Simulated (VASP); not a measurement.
**GW on CdS (Hawleyite): a test of the settings**

How far does the GW correction to the gap of CdS (Hawleyite) depend on the settings? The starting structure is a measured crystal structure from the Crystallography Open Database. Cell and atoms stay as given.

Method: GW on LDA orbitals, with plane waves and PAW data sets made for GW, in VASP 6.6.1.

### Step 1. The structure

Symmetry: F-43m, No. 216, cubic system. Conventional cell: a = 5.833 Å, b = 5.833 Å, c = 5.833 Å, α = 90.00°, β = 90.00°, γ = 90.00°. Cd has 4 S at 2.53 Å nearest. S has 4 Cd at 2.53 Å nearest. Farther neighbours and most contacts between anions are not listed.

Structure file:

```xyz
2
Lattice="0.0000 2.9165 2.9165 2.9165 0.0000 2.9165 2.9165 2.9165 0.0000" Properties=species:S:1:pos:R:3 pbc="T T T"
Cd    0.0000    0.0000    0.0000
S     4.3748    4.3748    4.3748
```

### Step 2. G0W0 (response cutoff 100 eV, 3×3×3 mesh)

It reads the orbitals and their derivatives (WAVECAR and WAVEDER) of a run with the empty bands, which follows a ground-state run; neither is shown.

Input file INCAR:

```
SYSTEM = CdS
PREC = Accurate
ENCUT = 300
ISMEAR = 0
SIGMA = 0.01
LREAL = .FALSE.
GGA = CA
NBANDS = 116
ALGO = EVGW0
NELMGW = 1
ENCUTGW = 100
NOMEGA = 40
PRECFOCK = Fast
NBANDSGW = 20
LWAVE = .FALSE.
LCHARG = .FALSE.
```

Input file POSCAR:

```
CdS
1.0
    0.0000000000      2.9165000000      2.9165000000
    2.9165000000      0.0000000000      2.9165000000
    2.9165000000      2.9165000000      0.0000000000
Cd S
1 1
Direct
    0.0000000000      0.0000000000      0.0000000000
    0.7500000000      0.7500000000      0.7500000000
```

Input file KPOINTS:

```
Automatic mesh
0
Gamma
3 3 3
0 0 0
```

The projector-augmented-wave data sets are Cd_GW and S_GW (LDA family, release 64).

On the command line:

```sh
$ mpirun -np 4 vasp_std
```

What it wrote:

```text
[banner, memory and clock lines left out]
running    4 mpi-ranks, on    1 nodes
 distrk:  each k-point on    4 cores,    1 groups
 distr:  one band on    1 cores,    4 groups

 POSCAR found type information on POSCAR CdS
 POSCAR found :  2 types and       2 ions
|                                                                             |
|           W    W    AA    RRRRR   N    N  II  N    N   GGGG   !!!           |
|           W    W   A  A   R    R  NN   N  II  NN   N  G    G  !!!           |
|           W    W  A    A  R    R  N N  N  II  N N  N  G       !!!           |
|           W WW W  AAAAAA  RRRRR   N  N N  II  N  N N  G  GGG   !            |
|           WW  WW  A    A  R   R   N   NN  II  N   NN  G    G                |
|           W    W  A    A  R    R  N    N  II  N    N   GGGG   !!!           |
|                                                                             |
|     The default for ENCUTGWSOFT is different in this version of VASP.       |
|     please manually set ENCUTGWSOFT =100 in the INCAR file.                 |
|                                                                             |

 LDA part: xc-table for (Slater(with rela. corr.)+CA(PZ))
 , standard interpolation
 found WAVECAR, reading the header
 POSCAR, INCAR and KPOINTS ok, starting setup
 FFT: planning ... GRIDC
 FFT: planning ... GRID_SOFT
 FFT: planning ... GRID
 reading WAVECAR
 the WAVECAR file was read successfully
 initial charge from wavefunction
 available memory per node:     68.64 GB, setting MAXMEM to     70287

 The Fermi energy was updated, please check that it is located mid-gap
 values below the HOMO (VB) or above the LUMO (CB) will cause erroneous energies
 E-fermi :   2.9293

 calculate exact exchange contribution
 the WAVEDER file was read successfully
energies w=
    0.000    0.000    0.352    0.000    0.701    0.000    1.047    0.000
    1.386    0.000    1.719    0.000    2.045    0.000    2.363    0.000
    2.674    0.000    2.980    0.000    3.279    0.000    3.574    0.000
    3.867    0.000    4.159    0.000    4.452    0.000    4.747    0.000
    5.047    0.000    5.355    0.000    5.672    0.000    6.001    0.000
    6.348    0.000    6.715    0.000    7.107    0.000    7.531    0.000
    7.996    0.000    8.509    0.000    9.084    0.000    9.739    0.000
   10.494    0.000   11.382    0.000   12.447    0.000   13.753    0.000
   15.400    0.000   17.547    0.000   20.465    0.000   24.663    0.000
   31.204    0.000   42.762    0.000   68.532    0.000  175.095    0.000
 responsefunction array rank=     116
 LDA part: xc-table for (Slater(with rela. corr.)+CA(PZ))
 , standard interpolation

 min. memory requirement per mpi rank     67.3 MB, per node    269.1 MB

 allocating  10 responsefunctions rank=   116
 shmem allocating  40 responsefunctions rank=   116
 response function shared by NCSHMEM nodes    1
 Doing           10  frequencies on each core in blocks of           40
NQ=   1    0.0000    0.0000    0.0000,
|.........|.........|.........|.........|.........|.........|.........|.........
 performed         70000 updates of chi_q(r,r)
[... 10 lines left out ...]
|.........|.........|.........|.........|.........|.........|.........|.........
 performed        503000 updates of chi_q(r,r)
 total number of BLAS operations         52.04 Gflops
 resolving degeneracies of screened two electron integrals

 calculate QP shifts <psi_nk| G(iteration)W_0 |psi_nk>: iteration 1
 entering main loop
```

It took 7 s on 4 MPI ranks of AMD EPYC 9R45, shared host; peak memory 0.43 GiB.

The logs omit lines about the potential files and the build; timing stands in the text.

From OUTCAR (step 2):

```text
ion  position               nearest neighbor table
   1  0.000  0.000  0.000-   2 2.53   2 2.53   2 2.53   2 2.53
   2  0.750  0.750  0.750-   1 2.53   1 2.53   1 2.53   1 2.53

  LATTYP: Found a face centered cubic cell.
 ALAT       =     5.8330000000

 Subroutine GETGRP returns: Found 24 space group operations
 (whereof 24 operations were pure point group operations)

The static configuration has the point symmetry T_d .

 Found      4 irreducible k-points:

   k-points           NKPTS =      4   k-points in BZ     NKDIM =     27   number of bands    NBANDS=    116

   dimension x,y,z NGX =    24 NGY =   24 NGZ =   24
   dimension x,y,z NGXF=    48 NGYF=   48 NGZF=   48

   ENCUT  =  300.0 eV  22.05 Ry    4.70 a.u.   5.82  5.82  5.82*2*pi/ulx,y,z

   NELECT =      18.0000    total number of electrons

  energy-cutoff  :      300.00
  volume of cell :       49.62
      direct lattice vectors                 reciprocal lattice vectors
     0.000000000  2.916500000  2.916500000    -0.171438368  0.171438368  0.171438368
     2.916500000  0.000000000  2.916500000     0.171438368 -0.171438368  0.171438368
     2.916500000  2.916500000  0.000000000     0.171438368  0.171438368 -0.171438368

 k-points in reciprocal lattice and weights: Automatic mesh
   0.00000000  0.00000000  0.00000000       0.037
   0.33333333  0.00000000  0.00000000       0.296
   0.33333333  0.33333333  0.00000000       0.222
  -0.33333333  0.33333333  0.00000000       0.444

 E-fermi :   2.9293

 QP shifts <psi_nk| G(iteration)W_0 |psi_nk>: iteration 1
 for sc-GW calculations column KS-energies equals QP-energies in previous step
 and V_xc(KS)=  KS-energies - (<T + V_ion + V_H > + <T+V_H+V_ion>^1  + <V_x>^1)
 k-point   1 :       0.0000    0.0000    0.0000
  band No.  KS-energies  QP-energies   sigma(KS)   V_xc(KS)     V^pw_x(r,r')   Z            occupation Imag(sigma)
    ...
      6      -4.8446      -6.6613     -18.1249     -15.5296     -23.1297       0.7000       2.0000       0.3224
      7       2.5173       2.0988     -14.4868     -13.9086     -16.8583       0.7237       2.0000       0.2046
      8       2.5173       2.0988     -14.4868     -13.9086     -16.8583       0.7237       2.0000       0.2046
      9       2.5173       2.0988     -14.4868     -13.9086     -16.8583       0.7237       2.0000       0.2046
     10       3.3413       3.7529      -9.8088     -10.3536      -5.7211       0.7554       0.0000      -0.0739
     11       8.7942       9.3713      -9.4214     -10.1916      -4.8595       0.7493       0.0000      -0.0983
     12       8.7942       9.3713      -9.4214     -10.1916      -4.8595       0.7493       0.0000      -0.0983
     13       8.7942       9.3713      -9.4214     -10.1916      -4.8595       0.7493       0.0000      -0.0983
    ...

 k-point   2 :       0.3333    0.0000    0.0000
  band No.  KS-energies  QP-energies   sigma(KS)   V_xc(KS)     V^pw_x(r,r')   Z            occupation Imag(sigma)
    ...
      6      -4.8280      -6.6468     -18.1433     -15.5497     -23.1615       0.7013       2.0000       0.3252
      7      -1.0162      -1.5715     -12.7974     -12.0126     -15.6703       0.7075       2.0000       0.2478
      8       1.9185       1.4764     -14.0539     -13.4409     -16.5016       0.7213       2.0000       0.2066
      9       1.9185       1.4764     -14.0539     -13.4409     -16.5016       0.7213       2.0000       0.2066
     10       5.2048       5.6852      -9.9407     -10.5785      -5.6678       0.7531       0.0000      -0.0773
     11       8.9577       9.4494      -9.7752     -10.4463      -5.1347       0.7327       0.0000      -0.1314
     12       9.3512       9.9024      -9.4277     -10.1676      -4.7929       0.7449       0.0000      -0.1122
     13       9.3512       9.9024      -9.4277     -10.1676      -4.7929       0.7449       0.0000      -0.1122
    ...

 k-point   3 :       0.3333    0.3333    0.0000
  band No.  KS-energies  QP-energies   sigma(KS)   V_xc(KS)     V^pw_x(r,r')   Z            occupation Imag(sigma)
    ...
      6      -4.7348      -6.4203     -17.6601     -15.2495     -22.6850       0.6992       2.0000       0.3593
      7      -0.6981      -1.2579     -13.3736     -12.5867     -16.1557       0.7114       2.0000       0.2401
      8       1.0038       0.5283     -13.3696     -12.7044     -15.9564       0.7147       2.0000       0.2087
      9       1.0038       0.5283     -13.3696     -12.7044     -15.9564       0.7147       2.0000       0.2087
     10       6.0636       6.3992      -8.8549      -9.2981      -4.7758       0.7573       0.0000      -0.0956
     11       6.7381       7.2753     -10.3329     -11.0514      -5.9123       0.7478       0.0000      -0.0810
     12      10.5936      10.9909      -9.0058      -9.5423      -4.2714       0.7406       0.0000      -0.1705
     13      11.3759      11.9997      -9.9943     -10.8523      -4.8246       0.7270       0.0000      -0.2001
    ...

 k-point   4 :      -0.3333    0.3333    0.0000
  band No.  KS-energies  QP-energies   sigma(KS)   V_xc(KS)     V^pw_x(r,r')   Z            occupation Imag(sigma)
    ...
      6      -4.2694      -5.9249     -17.9677     -15.6060     -23.0204       0.7010       2.0000       0.3641
      7      -1.5392      -2.0313     -12.5261     -11.8240     -15.4667       0.7009       2.0000       0.2764
      8      -0.1452      -0.6788     -12.5004     -11.7499     -15.1891       0.7109       2.0000       0.2175
      9       1.1816       0.7135     -13.5246     -12.8704     -16.0854       0.7155       2.0000       0.2082
     10       6.6854       7.1458      -9.6226     -10.2354      -5.2803       0.7512       0.0000      -0.0896
     11       8.0619       8.5983     -10.3338     -11.0638      -5.8058       0.7348       0.0000      -0.1137
     12      10.1791      10.6443      -9.5546     -10.1864      -4.8697       0.7363       0.0000      -0.1535
     13      10.7501      11.3346      -9.6598     -10.4571      -4.6850       0.7330       0.0000      -0.1628
    ...
```

G0W0 (response cutoff 100 eV, 3×3×3 mesh): the quasiparticle gap on this mesh is 1.654 eV, +0.830 eV from the LDA gap on the same points, with 116 bands.

### Step 3. G0W0 (response cutoff 160 eV, 3×3×3 mesh)

It reads the orbitals and their derivatives (WAVECAR and WAVEDER) of a run with the empty bands, which follows a ground-state run; neither is shown.

INCAR, as its differences from that of step 2:

```diff
@@ -7,6 +7,6 @@
 GGA = CA
-NBANDS = 116
+NBANDS = 232
 ALGO = EVGW0
 NELMGW = 1
-ENCUTGW = 100
+ENCUTGW = 160
 NOMEGA = 40
```

POSCAR is that of step 2.

KPOINTS is that of step 2.

On the command line:

```sh
$ mpirun -np 4 vasp_std
```

What it wrote:

```text
[banner, memory and clock lines left out]
running    4 mpi-ranks, on    1 nodes
[...]
|                                                                             |
|           W    W    AA    RRRRR   N    N  II  N    N   GGGG   !!!           |
|           W    W   A  A   R    R  NN   N  II  NN   N  G    G  !!!           |
|           W    W  A    A  R    R  N N  N  II  N N  N  G       !!!           |
|           W WW W  AAAAAA  RRRRR   N  N N  II  N  N N  G  GGG   !            |
|           WW  WW  A    A  R   R   N   NN  II  N   NN  G    G                |
|           W    W  A    A  R    R  N    N  II  N    N   GGGG   !!!           |
|                                                                             |
|     The default for ENCUTGWSOFT is different in this version of VASP.       |
|     please manually set ENCUTGWSOFT =160 in the INCAR file.                 |
|                                                                             |

 LDA part: xc-table for (Slater(with rela. corr.)+CA(PZ))
[...]
min. memory requirement per mpi rank    122.8 MB, per node    491.0 MB

 allocating  10 responsefunctions rank=   260
 shmem allocating  40 responsefunctions rank=   260
 response function shared by NCSHMEM nodes    1
 Doing           10  frequencies on each core in blocks of           40
NQ=   1    0.0000    0.0000    0.0000,
|.........|.........|.........|.........|.........|.........|.........|.........
 performed        145000 updates of chi_q(r,r)
[... 10 lines left out ...]
|.........|.........|.........|.........|.........|.........|.........|.........
 performed       1026000 updates of chi_q(r,r)
 total number of BLAS operations        441.44 Gflops
 resolving degeneracies of screened two electron integrals

 calculate QP shifts <psi_nk| G(iteration)W_0 |psi_nk>: iteration 1
 entering main loop
[key lines of the parts left out:]
E-fermi :   2.9293
```

Run time: 15 s. Hardware: 4 MPI ranks; peak memory 0.66 GiB.

Parts of OUTCAR (step 3):

```text
 QP shifts <psi_nk| G(iteration)W_0 |psi_nk>: iteration 1
 for sc-GW calculations column KS-energies equals QP-energies in previous step
 and V_xc(KS)=  KS-energies - (<T + V_ion + V_H > + <T+V_H+V_ion>^1  + <V_x>^1)
 k-point   1 :       0.0000    0.0000    0.0000
  band No.  KS-energies  QP-energies   sigma(KS)   V_xc(KS)     V^pw_x(r,r')   Z            occupation Imag(sigma)
    ...
      6      -4.8446      -6.8221     -18.3601     -15.5296     -23.1297       0.6986       2.0000       0.0078
      7       2.5173       1.8722     -14.8024     -13.9086     -16.8583       0.7218       2.0000      -0.0661
      8       2.5173       1.8722     -14.8024     -13.9086     -16.8583       0.7218       2.0000      -0.0661
      9       2.5173       1.8722     -14.8024     -13.9086     -16.8583       0.7218       2.0000      -0.0661
     10       3.3413       3.5827     -10.0337     -10.3536      -5.7211       0.7542       0.0000      -0.3335
     11       8.7942       9.2432      -9.5917     -10.1916      -4.8595       0.7485       0.0000      -0.2959
     12       8.7942       9.2432      -9.5917     -10.1916      -4.8595       0.7485       0.0000      -0.2959
     13       8.7942       9.2432      -9.5917     -10.1916      -4.8595       0.7485       0.0000      -0.2959
    ...

[... 1 part as in an earlier step ...]

[... 2 further parts left out ...]
[key lines of the parts left out:]
E-fermi :   2.9293
```

G0W0 (response cutoff 160 eV, 3×3×3 mesh): the quasiparticle gap on this mesh is 1.710 eV, +0.887 eV from the LDA gap on the same points, with 232 bands.

### Step 4. G0W0 (response cutoff 240 eV, 3×3×3 mesh)

It reads the orbitals and their derivatives (WAVECAR and WAVEDER) of a run with the empty bands, which follows a ground-state run; neither is shown.

INCAR, as its differences from that of step 3:

```diff
@@ -7,6 +7,6 @@
 GGA = CA
-NBANDS = 232
+NBANDS = 420
 ALGO = EVGW0
 NELMGW = 1
-ENCUTGW = 160
+ENCUTGW = 240
 NOMEGA = 40
```

POSCAR is that of step 3.

KPOINTS is that of step 3.

On the command line:

```sh
$ mpirun -np 4 vasp_std
```

What it wrote:

```text
[banner, memory and clock lines left out]
running    4 mpi-ranks, on    1 nodes
[...]
|                                                                             |
|           W    W    AA    RRRRR   N    N  II  N    N   GGGG   !!!           |
|           W    W   A  A   R    R  NN   N  II  NN   N  G    G  !!!           |
|           W    W  A    A  R    R  N N  N  II  N N  N  G       !!!           |
|           W WW W  AAAAAA  RRRRR   N  N N  II  N  N N  G  GGG   !            |
|           WW  WW  A    A  R   R   N   NN  II  N   NN  G    G                |
|           W    W  A    A  R    R  N    N  II  N    N   GGGG   !!!           |
|                                                                             |
|     The default for ENCUTGWSOFT is different in this version of VASP.       |
|     please manually set ENCUTGWSOFT =240 in the INCAR file.                 |
|                                                                             |

 LDA part: xc-table for (Slater(with rela. corr.)+CA(PZ))
[...]
min. memory requirement per mpi rank    234.7 MB, per node    938.8 MB

 allocating  10 responsefunctions rank=   432
 shmem allocating  40 responsefunctions rank=   432
 response function shared by NCSHMEM nodes    1
 Doing           10  frequencies on each core in blocks of           40
NQ=   1    0.0000    0.0000    0.0000,
|.........|.........|.........|.........|.........|.........|.........|.........
 performed        266000 updates of chi_q(r,r)
[... 3 lines left out ...]
 performed        751000 updates of chi_q(r,r)
 total number of BLAS operations       1042.40 Gflops
NQ=   3    0.3333    0.3333    0.0000,
|.........|.........|.........|.........|.........|.........|.........|.........
 performed       1253000 updates of chi_q(r,r)
 total number of BLAS operations       1792.10 Gflops
NQ=   4   -0.3333    0.3333    0.0000,
|.........|.........|.........|.........|.........|.........|.........|.........
 performed       1872000 updates of chi_q(r,r)
 total number of BLAS operations       2637.78 Gflops
 resolving degeneracies of screened two electron integrals

 calculate QP shifts <psi_nk| G(iteration)W_0 |psi_nk>: iteration 1
 entering main loop
[key lines of the parts left out:]
E-fermi :   2.9293
```

Wall time 41 s (4 MPI ranks); peak memory 1.2 GiB.

From OUTCAR (step 4):

```text
 QP shifts <psi_nk| G(iteration)W_0 |psi_nk>: iteration 1
 for sc-GW calculations column KS-energies equals QP-energies in previous step
 and V_xc(KS)=  KS-energies - (<T + V_ion + V_H > + <T+V_H+V_ion>^1  + <V_x>^1)
 k-point   1 :       0.0000    0.0000    0.0000
  band No.  KS-energies  QP-energies   sigma(KS)   V_xc(KS)     V^pw_x(r,r')   Z            occupation Imag(sigma)
    ...
      6      -4.8446      -6.9467     -18.5464     -15.5296     -23.1297       0.6968       2.0000       0.0812
      7       2.5173       1.7233     -15.0080     -13.9086     -16.8583       0.7222       2.0000      -0.1448
      8       2.5173       1.7233     -15.0080     -13.9086     -16.8583       0.7222       2.0000      -0.1448
      9       2.5173       1.7233     -15.0080     -13.9086     -16.8583       0.7222       2.0000      -0.1448
     10       3.3413       3.4841     -10.1646     -10.3536      -5.7211       0.7553       0.0000      -0.3119
     11       8.7942       9.1784      -9.6768     -10.1916      -4.8595       0.7463       0.0000      -0.3085
     12       8.7942       9.1784      -9.6768     -10.1916      -4.8595       0.7463       0.0000      -0.3085
     13       8.7942       9.1784      -9.6768     -10.1916      -4.8595       0.7463       0.0000      -0.3085
    ...

[... 1 part as in an earlier step ...]

[... 2 further parts left out ...]
[key lines of the parts left out:]
E-fermi :   2.9293
```

G0W0 (response cutoff 240 eV, 3×3×3 mesh): the quasiparticle gap on this mesh is 1.761 eV, +0.937 eV from the LDA gap on the same points, with 420 bands.

### Correction: the frequency grid was too coarse

VASP gave no warning about it, but the frequency grid of the run of step 4 is coarse. The input set NOMEGA = 40 and nothing else about the grid, which reaches 266 eV with a spacing of 0.78 eV near 10 eV. Unless CSHIFT is set, fewer frequencies also mean a wider broadening of the response, and a wide broadening shifts the quasiparticle levels.

The cure is more frequencies, with the end of the grid's dense part (OMEGAMAX) set by hand. CSHIFT is fixed as well, or the broadening would change with every grid. After a fresh ground state and empty bands, the GW step runs with these changes:

```diff
-NOMEGA = 40
+NOMEGA = 384
+MAXMEM = 1400
+OMEGAMAX = 30
+CSHIFT = 0.2
```

MAXMEM only caps each rank's memory. Started by `mpirun -np 15 vasp_std`, it gives these band edges in OUTCAR:

```text
 k-point   1 :       0.0000    0.0000    0.0000
  band No.  KS-energies  QP-energies   sigma(KS)   V_xc(KS)     V^pw_x(r,r')   Z            occupation Imag(sigma)
    ...
      9       2.5173       1.8342     -14.8713     -13.9086     -16.8583       0.7096       2.0000       0.0312
     10       3.3413       3.5248     -10.1041     -10.3536      -5.7211       0.7353       0.0000      -0.0691
```

One finer run alone wouldn't show convergence, so it is part of a series:

| run | NOMEGA | OMEGAMAX (eV) | CSHIFT (eV) | spacing near 10 eV (eV) | gap (eV) | wall time |
| --- | --- | --- | --- | --- | --- | --- |
| first run | 40 | default | default | 0.78 | 1.761 | 41 s |
| the same again | 40 | default | default | 0.78 | 1.761 | 36 s |
| test | 192 | 30 | 0.4 | 0.30 | 1.749 | 79 s |
| test | 192 | 30 | 0.2 | 0.30 | 1.699 | 75 s |
| rerun | 384 | 30 | 0.2 | 0.15 | 1.691 | 2.1 min |
| test | 384 | 30 | 0.1 | 0.15 | 1.684 | 2.2 min |

Doubling the grid from 192 to 384 points moves the gap by 8 meV. Halving the broadening from 0.4 to 0.2 eV moves it by 51 meV, and halving it again by 7 meV. The rerun is thus converged in the frequency integration to about 0.03 eV. Differences are taken before rounding. The first run was on 4 MPI ranks of AMD EPYC 9R45 (Zen 5), shared host. The new runs used another build of VASP 6.6.1, on 15 MPI ranks of AMD EPYC (Zen 4) in a virtual machine, shared host.

Each of these GW runs was repeated in this way:

| run | first gap (eV) | rerun (eV) | change (eV) | NOMEGA | last doubling (eV) | wall time, on various hosts |
| --- | --- | --- | --- | --- | --- | --- |
| G0W0 on LDA, 116 bands, ENCUTGW 100 eV (step 2) | 1.654 | 1.609 | -0.045 | 40 → 384 | -0.001 | 7 s (4 ranks) → 17 s (4 ranks) |
| G0W0 on LDA, 232 bands, ENCUTGW 160 eV (step 3) | 1.710 | 1.654 | -0.056 | 40 → 384 | -0.003 | 15 s (4 ranks) → 56 s (4 ranks) |
| G0W0 on LDA, 420 bands, ENCUTGW 240 eV (step 4) | 1.761 | 1.691 | -0.070 | 40 → 384 | -0.008 | 41 s (4 ranks) → 2.1 min (15 ranks) |

The coarse grids put every gap too high, by 0.04 to 0.07 eV. The reruns' values replace them. Differences between these gaps change by up to 0.025 eV. Anything else that rests on VASP's first quasiparticle levels still carries the first grid's error. Convergence in the bands, the response cutoff and the k mesh is a separate matter, which this test doesn't settle.

(Part 1 of 2 ends here.)

[Lines on the potential files, build, host, timing and source positions are cut from VASP's logs without a mark.]

[Logs are printed without paths, hosts, clocks, repeated set-up lines and the standing remarks that a program may print on its own settings, such as how far it seeks lower states.]

[Hosts, paths, dates, database ids (printed as entryN), source tags and the programs' standing remarks are cut or masked in the printed files.]
